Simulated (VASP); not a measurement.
The system is Al4P.

```xyz
5
Lattice="-2.7105 2.7105 3.0444 2.7105 -2.7105 3.0444 2.7105 2.7105 -3.0444" Properties=species:S:1:pos:R:3 pbc="T T T"
Al    1.4499    1.4499    0.0000
Al    1.2606    1.2606    3.0444
Al    1.2606   -1.2606    3.0444
Al   -1.2606    1.2606    3.0444
P     0.0000    0.0000    0.0000
```

| Item | Value |
| --- | --- |
| Program | VASP 6.6.1 |
| Task | relaxation of cell and atoms |
| Functional | PBE |
| Potentials or basis | VASP PAW PBE potentials, release 64 (Al, P) |
| Cutoff | 600 eV |
| k mesh | 4 × 4 × 4 |
| Occupations | gaussian, width 0.1 eV |
| Spin | no spin polarisation |

At the start: pressure 24.5 GPa; volume 17.89 Å³/atom.

Where does the relaxation end?

Over 9 steps the energy falls by 531.1 meV/atom and the volume is 20.91 Å³/atom (+16.8 %); space group I4/mmm (No. 139, to 0.05 Å).

Step by step:
```tsv
step	energy change (eV)	largest force (eV/Å)	pressure (GPa)	volume (Å³)
1	0.0000	3.5656	24.54	89.47
2	-1.8499	0.5504	-7.34	128.38
3	-2.5244	0.2220	-1.39	110.59
4	-2.6187	0.0789	-1.24	108.28
5	-2.6498	0.0355	-0.91	106.38
6	-2.6503	0.0501	-0.84	106.11
7	-2.6546	0.0486	0.27	104.12
8	-2.6549	0.0497	0.04	104.52
9	-2.6553	0.0202	0.02	104.53
```

Final structure:
```
Al P
1.0
    -3.03008    3.03008    2.84631
     3.03008   -3.03008    2.84631
     3.03008    3.03008   -2.84631
Al P
4 1
Direct
  0.28051 0.28051 0.56102
  0.71949 0.71949 0.43898
  0.28051 0.71949 0.00000
  0.71949 0.28051 0.00000
  0.00000 0.00000 0.00000
```

Caveat: the k points lie up to 0.38 Å⁻¹ apart in the final cell; the volume moved by over 15 % at a fixed basis, so the end points are rough.

Time and hardware: the PBE cell relaxation behind this (5 atoms in its input) needed 51 s of wall time on one MPI rank of Intel Xeon 6975P-C (Granite Rapids). Command: `mpirun -np 1 vasp_std > vasp.out`. The host was shared, so the time is rough.

Refining the calculation:

There is a warning in the output of the VASP run above:

```
Your highest band is occupied at some k-points! Unless you are
performing a calculation for an insulator or semiconductor, without
unoccupied bands, you have included TOO FEW BANDS!! Please increase
the parameter NBANDS in file INCAR to ensure that the highest band
is unoccupied at all k-points. It is always recommended to include
a few unoccupied bands to accelerate the convergence of
molecular-dynamics runs (even for insulators or semiconductors),
since the presence of unoccupied bands improves wavefunction
prediction and helps to suppress 'band-crossings'.
```

With 12 bands the highest one wasn't always empty. A run without an empty band can't tell whether further states should be occupied, and if they should, its results are off.

So the calculation was run again with this line in the INCAR, all else as before:

```
NBANDS = 18
```

The warning no longer appears.

|  | first run | second run |
| --- | --- | --- |
| relaxed volume per atom (Å³) | 20.91 | 20.91 |

Here the values hardly move, which could only be known by checking.

Both runs used VASP 6.6.1, the later one in a build with local bug fixes. The second took 75 s on one core of an Intel Xeon 6975P-C, on a shared host.
